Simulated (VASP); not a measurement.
# MgO2 (I4/mcm) in VASP: a series of runs, part 3 of 3

VASP 6.6.1. The steps go on from the part before.

## Step 7: Single point, PBE (volume scaled by 0.91, then relaxed in part)

Contents of INCAR:

```
SYSTEM = MgO2
ALGO     = Normal         ! electronic algorithm
EDIFF    = 1E-6           ! SCF threshold, eV
ENCUT    = 600            ! plane-wave cutoff, eV
GGA      = PE             ! functional
GGA_COMPAT= .False.      
ISIF     = 2              ! what is computed and relaxed
ISMEAR   = 0              ! smearing method
LASPH    = .True.         ! aspherical terms in the spheres
LCHARG   = .False.        ! write CHGCAR
LREAL    = .False.        ! projectors in reciprocal space
LWAVE    = .False.        ! write WAVECAR
NBANDS   = 31             ! bands
NELM     = 120            ! most SCF steps
PREC     = Accurate       ! precision mode
SIGMA    = 0.02           ! smearing width, eV
```

Contents of KPOINTS:

```
k-points
0
Gamma
  8 8 8
  0 0 0
```

Contents of POSCAR:

```
MgO2
1.0
   -2.1539550839      2.1539550839      2.6296198852
    2.1539550839     -2.1539550839      2.6296198852
    2.1539550839      2.1539550839     -2.6296198852
Mg O
2 4
Direct
    0.2500000000      0.2500000000      0.0000000000
    0.7500000000      0.7500000000      0.0000000000
    0.1212442337      0.6212442337      0.7424884673
    0.6212442337      0.8787557663      0.5000000000
    0.8787557663      0.3787557663      0.2575115327
    0.3787557663      0.1212442337      0.5000000000
```

Potentials or basis: VASP PAW PBE potentials, release 64 (Mg_sv, O).

The run is started by

```
> cat potpaw_PBE.64/Mg_sv/POTCAR potpaw_PBE.64/O/POTCAR > POTCAR
> mpirun -np 1 vasp_std > vasp.out
```

OUTCAR:

```text
SYSTEM = MgO2
   EDIFF = 1E-6
   ENCUT = 600
   GGA = PE
   ISIF = 2
   ISMEAR = 0
   LASPH = .True.
   LREAL = .False.
   NELM = 120
   PREC = Accurate

 ion  position               nearest neighbor table
   1  0.250  0.250  0.000-
   2  0.750  0.750  0.000-
   3  0.121  0.621  0.742-   5 1.48
   4  0.621  0.879  0.500-   6 1.48
   5  0.879  0.379  0.258-   3 1.48
   6  0.379  0.121  0.500-   4 1.48

  LATTYP: Found a body centered tetragonal cell.
 ALAT       =     4.3079101678
 C/A-ratio  =     1.2208332035

  Lattice vectors:

 A1 = (  -2.1539550839,   2.1539550839,   2.6296198852)
 A2 = (   2.1539550839,  -2.1539550839,   2.6296198852)
 A3 = (   2.1539550839,   2.1539550839,  -2.6296198852)

Analysis of symmetry for initial positions (statically):
=====================================================================
 Subroutine PRICEL returns:
 Original cell was already a primitive cell.

 Routine SETGRP: Setting up the symmetry group for a
 body centered tetragonal supercell.

 Subroutine GETGRP returns: Found 16 space group operations
 (whereof  8 operations were pure point group operations)
 out of a pool of 16 trial point group operations.

The static configuration has the point symmetry C_4h.
 The point group associated with its full space group is D_4h.

Analysis of symmetry for dynamics (positions and initial velocities):
=====================================================================
 Subroutine PRICEL returns:
 Original cell was already a primitive cell.

 Routine SETGRP: Setting up the symmetry group for a
 body centered tetragonal supercell.

 Subroutine GETGRP returns: Found 16 space group operations
 (whereof  8 operations were pure point group operations)
 out of a pool of 16 trial point group operations.

The dynamic configuration has the point symmetry C_4h.
 The point group associated with its full space group is D_4h.

 Subroutine INISYM returns: Found 16 space group operations
 (whereof  8 operations are pure point group operations),
 and found     1 'primitive' translations

----------------------------------------------------------------------------------------

                                     Primitive cell

  volume of cell :      48.8007

  direct lattice vectors                    reciprocal lattice vectors
    -2.153955084  2.153955084  2.629619885     0.000000000  0.232131117  0.190141550
     2.153955084 -2.153955084  2.629619885     0.232131117  0.000000000  0.190141550
     2.153955084  2.153955084 -2.629619885     0.232131117  0.232131117  0.000000000

  length of vectors
     4.024170194  4.024170194  4.024170194     0.300064434  0.300064434  0.328282974

  position of ions in fractional coordinates (direct lattice)
     0.250000000  0.250000000  0.000000000
     0.750000000  0.750000000  0.000000000
     0.121244234  0.621244234  0.742488467
     0.621244234  0.878755766  0.500000000
     0.878755766  0.378755766  0.257511533
     0.378755766  0.121244234  0.500000000

  ion indices of the primitive-cell ions
   primitive index   ion index
                 1           1
                 2           2
                 3           3
                 4           4
                 5           5
                 6           6

----------------------------------------------------------------------------------------

 KPOINTS: k-points

Automatic generation of k-mesh.
 Grid dimensions read from file:
 generate k-points for:    8    8    8

 Generating k-lattice:

  Cartesian coordinates                     Fractional coordinates (reciprocal lattice)
     0.000000000  0.029016390  0.023767694     0.125000000  0.000000000  0.000000000
     0.029016390  0.000000000  0.023767694     0.000000000  0.125000000  0.000000000
     0.029016390  0.029016390  0.000000000     0.000000000  0.000000000  0.125000000

  Length of vectors
     0.037508054  0.037508054  0.041035372

  Shift w.r.t. Gamma in fractional coordinates (k-lattice)
     0.000000000  0.000000000  0.000000000

 Subroutine IBZKPT returns following result:
 ===========================================

 Found     59 irreducible k-points:

 Following reciprocal coordinates:
            Coordinates               Weight
  0.000000  0.000000  0.000000      1.000000
  0.125000  0.000000  0.000000      8.000000
  0.250000  0.000000  0.000000      8.000000
  0.375000  0.000000 -0.000000      8.000000
  0.500000  0.000000  0.000000      4.000000
  0.125000  0.125000  0.000000      8.000000
[... 16 lines left out ...]
  0.250000  0.125000  0.125000     16.000000
  0.375000  0.125000  0.125000      8.000000
 [... further k-points ...]
   k-points           NKPTS =     59   k-points in BZ     NKDIM =     59   number of bands    NBANDS=     31
   number of dos      NEDOS =    301   number of ions     NIONS =      6
   total plane-waves  NPLWV =  32768
   dimension x,y,z NGX =    32 NGY =   32 NGZ =   32
   dimension x,y,z NGXF=    64 NGYF=   64 NGZF=   64
   ions per type =               2   4
   NGX,Y,Z   is equivalent  to a cutoff of  13.22, 13.22, 13.22 a.u.
   NGXF,Y,Z  is equivalent  to a cutoff of  26.44, 26.44, 26.44 a.u.
 SYSTEM =  MgO2
   PREC   = accura    normal or accurate (medium, high low for compatibility)
   ISTART =      0    job   : 0-new  1-cont  2-samecut
   ICHARG =      2    charge: 1-file 2-atom 10-const
   ISPIN  =      1    spin polarized calculation?
   LNONCOLLINEAR =      F non collinear calculations
   LSORBIT =      F    spin-orbit coupling
   LASPH  =      T    aspherical Exc in radial PAW
   ENCUT  =  600.0 eV  44.10 Ry    6.64 a.u.   8.04  8.04  8.04*2*pi/ulx,y,z
   NELM   =    120;   NELMIN=  2; NELMDL= -5     # of ELM steps
   EDIFF  = 0.1E-05   stopping-criterion for ELM
   LREAL  =      F    real-space projection
   EDIFFG = 0.1E-04   stopping-criterion for IOM
   NSW    =      0    number of steps for IOM
   IBRION =     -1    ionic relax: 0-MD 1-quasi-New 2-CG
   NFREE  =      0    steps in history (QN), initial steepest desc. (CG)
   ISIF   =      2    stress and relaxation
   ISYM   =      2    0-nonsym 1-usesym 2-fastsym
   POTIM  = 0.5000    time-step for ionic-motion
   TEBEG  =    0.0;   TEEND  =   0.0 temperature during run
   PSTRESS=    0.0 pullay stress
   NELECT =      44.0000    total number of electrons
   NUPDOWN=      -1.0000    fix difference up-down
   EMIN   =  10.00;   EMAX   =-10.00  energy-range for DOS
   EFERMI =   0.00;   METHOD = LEGACY
   ISMEAR =     0;   SIGMA  =   0.02  broadening in eV -4-tet -1-fermi 0-gaus
   EFERMI_NEDOS =   21; number of points for ismear=-14 and -15
   IALGO  =     38    algorithm
   IMIX   =      4    mixing-type and parameters
     AMIX     =   0.40;   BMIX     =  1.00
     AMIX_MAG =   1.60;   BMIX_MAG =  1.00
  volume/ion in A,a.u.               =       8.13        54.89
  Fermi-wavevector in a.u.,A,eV,Ry     =   1.581553  2.988701 34.032370  2.501309
  Thomas-Fermi vector in A             =   2.681611
   LORBIT       =      0    0 simple, 1 ext, 2 COOP (PROOUT), +10 PAW based schemes
   GGA     = PE    functional components
   LHFCALC =     F    Hartree Fock is set to
   AEXX    =    0.0000 exact exchange contribution
   IVDW    =     0    specifies the selected vdW correction
   LEPSILON=     F    determine dielectric tensor
   LRPA    =     F    only Hartree local field effects (RPA)
 non-spin polarized calculation
 Gauss-broadening in eV      SIGMA  =   0.02
  energy-cutoff  :      600.00
  volume of cell :       48.80
 maximum number of plane-waves:      1652
   NGX = 17   NGY = 17   NGZ = 17

 number of electron      44.0000008 magnetization

 Free energy of the ion-electron system (eV)
  ---------------------------------------------------
  ext. energy  EPLUGINS =         0.00000000
  ---------------------------------------------------
  free energy    TOTEN  =       -31.55223734 eV

  energy without entropy =      -31.55223734  energy(sigma->0) =      -31.55223734

 E-fermi :   5.6580     XC(G=0): -11.9120

 val. band max:        5.4996935141   @ k =   0.5000   0.5000   0.5000
 cond. band min:       8.4594634255   @ k =  -0.2500   0.2500   0.2500
 fundamental gap:      2.9597699114
 Fermi energy:         5.6579865329

 k-point     1 :       0.0000    0.0000    0.0000
  band No.  band energies     occupation
      1     -68.9967      2.00000
      2     -68.9793      2.00000
      3     -35.8525      2.00000
      4     -35.7497      2.00000
      5     -35.7497      2.00000
      6     -35.7384      2.00000
[... 805 lines left out ...]
     30      16.8494      0.00000
     31      21.2024      0.00000

 [... further k-points ...]
[... 5 lines left out ...]
  --------------------------------------------------------------------------------------
  -------------------------------------------------------------------------------------
  Total        4.9989848      4.9989848      4.7678772      0.0000000      0.0000000      0.0000000
  in kB      164.1217523    164.1217523    156.5342560      0.0000000      0.0000000      0.0000000
  external PRESSURE =     161.5925868 kB  Pullay stress =       0.0000000 kB

 VOLUME and BASIS-vectors are now :
 -----------------------------------------------------------------------------
  energy-cutoff  :      600.00
  volume of cell :       48.80
      direct lattice vectors                 reciprocal lattice vectors
    -2.153955084  2.153955084  2.629619885     0.000000000  0.232131117  0.190141550
     2.153955084 -2.153955084  2.629619885     0.232131117  0.000000000  0.190141550
     2.153955084  2.153955084 -2.629619885     0.232131117  0.232131117  0.000000000

 POSITION                                       TOTAL-FORCE (eV/Angst)
 -----------------------------------------------------------------------------------
      0.00000      0.00000      1.31481         0.000000      0.000000     -0.000000
      0.00000      0.00000      3.94443         0.000000      0.000000     -0.000000
      2.67626      0.52231      0.00000         0.100584      0.100584      0.000000
      1.63165      0.52231      2.62962        -0.100584      0.100584     -0.000000
     -0.52231      1.63165      2.62962        -0.100584     -0.100584     -0.000000
      0.52231      1.63165      0.00000         0.100584     -0.100584     -0.000000
 -----------------------------------------------------------------------------------
    total drift:                               -0.000000      0.000000     -0.000000

  FREE ENERGIE OF THE ION-ELECTRON SYSTEM (eV)
  ---------------------------------------------------
  free  energy   TOTEN  =       -31.5522373397 eV

  energy  without entropy=      -31.5522373397  energy(sigma->0) =      -31.55223734
```

Run time: 81 s. Hardware: 1 thread of AMD EPYC 9R45 (Zen 5), shared host; peak memory 0.19 GiB.

What came out:

```yaml
Free_energy: -31.5522 eV
Pressure: 16.2 GPa
Largest_force: 0.142 eV/Å
Band_gap_on_the_k_mesh: 2.96 eV, indirect (least direct gap 3.83 eV)
```

Forces on the atoms (eV/Å):
```
Mg   0.000  0.000  0.000
Mg   0.000  0.000  0.000
O    0.101  0.101  0.000
O   -0.101  0.101  0.000
O   -0.101 -0.101  0.000
O    0.101 -0.101  0.000
```

Stress tensor (GPa, compression positive):
```
16.41  0.00  0.00
 0.00 16.41  0.00
 0.00  0.00 15.65
```

Levels at points of the mesh, in eV from the valence-band top:
```tsv
k point	band 20	band 21	band 22	band 23	band 24	band 25
(0.00, 0.00, 0.00)	-2.90	-2.90	-0.31	4.28	4.28	5.48
(0.50, 0.00, 0.00)	-2.18	-1.87	-1.87	3.19	3.19	8.57
(0.50, 0.50, 0.00)	-2.11	-1.83	-1.29	3.79	4.16	8.21
(0.50, 0.50, 0.50)	-1.32	-1.32	0.00	4.03	4.03	9.93
```

Caveat: the cutoff is under 1.25 times the usual one of these potentials, so pressure, stress and relaxed cells hold a basis-set (Pulay) error.

## Step 8: The runs side by side

```tsv
task	potentials or basis	cell	k mesh	smearing	second run	gap on the mesh (eV)	pressure (GPa)	largest force (eV/Å)
single point	VASP PAW PBE potentials, release 64 (Mg, O)	a = 3.707 Å, angles 114.4, 114.4, 100.1°, 6 atoms	8 × 8 × 8	gaussian 0.01 eV	-	3.75	93.3	0.23
single point	VASP PAW PBE potentials, release 64 (Mg, O)	a = 3.707 Å, angles 114.4, 114.4, 100.1°, 6 atoms	8 × 8 × 8	gaussian 0.02 eV	-	3.75	93.3	0.23
relaxation of cell and atoms	VASP PAW PBE potentials, release 64 (Mg, O)	relaxed to 93.5 GPa from a = 4.087 Å, angles 113.7, 113.7, 101.4°, 6 atoms	6 × 6 × 6	gaussian 0.1 eV	-	3.70	93.5	0.02
relaxation of cell and atoms	VASP PAW PBE potentials, release 64 (Mg, O)	relaxed to 93.5 GPa from a = 3.707 Å, angles 114.4, 114.4, 100.1°, 6 atoms	8 × 8 × 8	gaussian 0.1 eV	-	3.66	93.2	-
relaxation of cell and atoms	VASP PAW PBE potentials, release 64 (Mg, O)	relaxed to 93.5 GPa from a = 3.707 Å, angles 114.4, 114.4, 100.1°, 6 atoms	8 × 8 × 8	gaussian 0.01 eV	-	3.66	93.5	-
single point	VASP PAW PBE potentials, release 64 (Mg_sv, O)	a = 4.024 Å, angles 115.3, 115.3, 98.4°, 6 atoms	8 × 8 × 8	gaussian 0.02 eV	valence_matched	2.96	16.2	0.14
```

Alike in all rows: level PBE; no spin polarisation; cutoff (eV) 600.

Caveats: the cell is relaxed towards a set pressure, so the enthalpy falls and the energy may rise (some runs); the relaxation stopped at a loose force limit of 0.05 eV/Å, so its end isn't a converged minimum (some runs); the cutoff is under 1.25 times the usual one of these potentials, so pressure, stress and relaxed cells hold a basis-set (Pulay) error (some runs).

Absolute energies hang on the potentials; compare differences alone.

Follow-up:

There is a fault in the input of one of the VASP runs behind these results (MgO2, PBE, 8×8×8 mesh, Mg_sv). ENCUT = 600 eV leaves little margin over the default cutoff (ENMAX) of the Mg_sv potential. An incomplete basis shows most in the stress, where it acts as a false pressure (Pulay stress), and so also in a relaxed cell. The usual choice for stresses is about 1.3 times the largest ENMAX.

The run was repeated with this line in the INCAR, all else as before:

```
ENCUT = 650
```

|  | first run | second run |
| --- | --- | --- |
| pressure (GPa) | 16.16 | 15.83 |
| gap on the k mesh (eV) | 2.96 | 2.96 |
| largest force on an atom (eV/Å) | 0.142 | 0.134 |

With the change the pressure falls by 0.33 GPa. As far as this setting goes, the second run's values are the better ones. The other settings and the input cell are as before, and weren't tested.

Both runs used VASP 6.6.1, the later one in a build with local bug fixes that don't change this comparison. The second took 59 s on one core of an Intel Xeon 6975P-C, on a shared host.
